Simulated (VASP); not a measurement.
# MgCd5O6: single point with PBE

The system is MgCd5O6.

```
CELL_PARAMETERS angstrom
3.30350 0.00000 0.00000
-1.65175 2.86091 0.00000
0.00000 0.00000 16.39605
ATOMIC_POSITIONS crystal
Mg 0.00000 0.00000 0.50000
Cd 0.66667 0.33333 0.65730
Cd 0.33333 0.66667 0.34270
Cd 0.66667 0.33333 0.17138
Cd 0.00000 0.00000 0.00000
Cd 0.33333 0.66667 0.82862
O 0.33333 0.66667 0.56916
O 0.66667 0.33333 0.43084
O 0.00000 0.00000 0.25708
O 0.33333 0.66667 0.08566
O 0.66667 0.33333 0.91434
O 0.00000 0.00000 0.74292
```

```yaml
Program: VASP 6.6.1
Task: single point
Functional: PBE
Potentials_or_basis: VASP PAW PBE potentials, release 64 (Mg_sv, Cd_sv_GW, O)
Cutoff: 600 eV
k_mesh: 6 × 6 × 1
Occupations: gaussian, width 0.1 eV
Spin: no spin polarisation
```

```
Pressure               : -0.7 GPa
Largest force          : 0.013 eV/Å
Band gap on the k mesh : zero (filled and empty bands touch)
```

Forces on the atoms (eV/Å):
```
Mg   0.000  0.000  0.000
Cd   0.000  0.000  0.003
Cd   0.000  0.000 -0.003
Cd   0.000  0.000  0.000
Cd   0.000  0.000  0.000
Cd   0.000  0.000  0.000
O    0.000  0.000  0.013
O    0.000  0.000 -0.013
O    0.000  0.000  0.000
O    0.000  0.000  0.001
O    0.000  0.000 -0.001
O    0.000  0.000  0.000
```

Levels at points of the mesh, in eV from the Fermi level:
```tsv
k point	band 69	band 70	band 71	band 72	band 73	band 74	band 75	band 76	band 77	band 78
(0.00, 0.00, 0.00)	-0.63	-0.24	-0.24	-0.11	-0.08	-0.08	1.62	1.98	3.76	4.02
(0.50, 0.00, 0.00)	-0.89	-0.78	-0.53	-0.11	-0.08	3.98	4.48	4.70	5.10	5.60
```

Wall time 3.1 min on 1 thread of AMD EPYC 7R43 64-Core Processor (Zen 3), with other jobs on the host, peak memory 0.34 GiB.

Caveat: the k points lie up to 0.38 Å⁻¹ apart; the cutoff is under 1.25 times the usual one of these potentials, so pressure, stress and relaxed cells hold a basis-set (Pulay) error.

Checking the settings:

A setting needs another look in the VASP run above. ENCUT = 600 eV leaves little margin over the default cutoff (ENMAX) of the Mg_sv potential. An incomplete basis shows most in the stress, where it acts as a false pressure (Pulay stress), and so also in a relaxed cell. The usual choice for stresses is about 1.3 times the largest ENMAX.

So the calculation was run again with this line in the INCAR, all else as before:

```
ENCUT = 650
```

|  | first run | second run |
| --- | --- | --- |
| pressure (GPa) | -0.73 | -0.35 |
| largest force on an atom (eV/Å) | 0.013 | 0.011 |

With the change the pressure rises by 0.38 GPa. As far as this setting goes, the second run's values are the better ones. The other settings and the input cell are as before, and weren't tested.

Both runs used VASP 6.6.1, the later one in a build with local bug fixes that don't change this comparison. The second took 159 s on one core of an Intel Xeon 6975P-C, on a shared host.

The run was started with:

```sh
cat potpaw_PBE.64/Mg_sv/POTCAR potpaw_PBE.64/Cd_sv_GW/POTCAR potpaw_PBE.64/O/POTCAR > POTCAR
mpirun -np 1 vasp_std > vasp.out
```
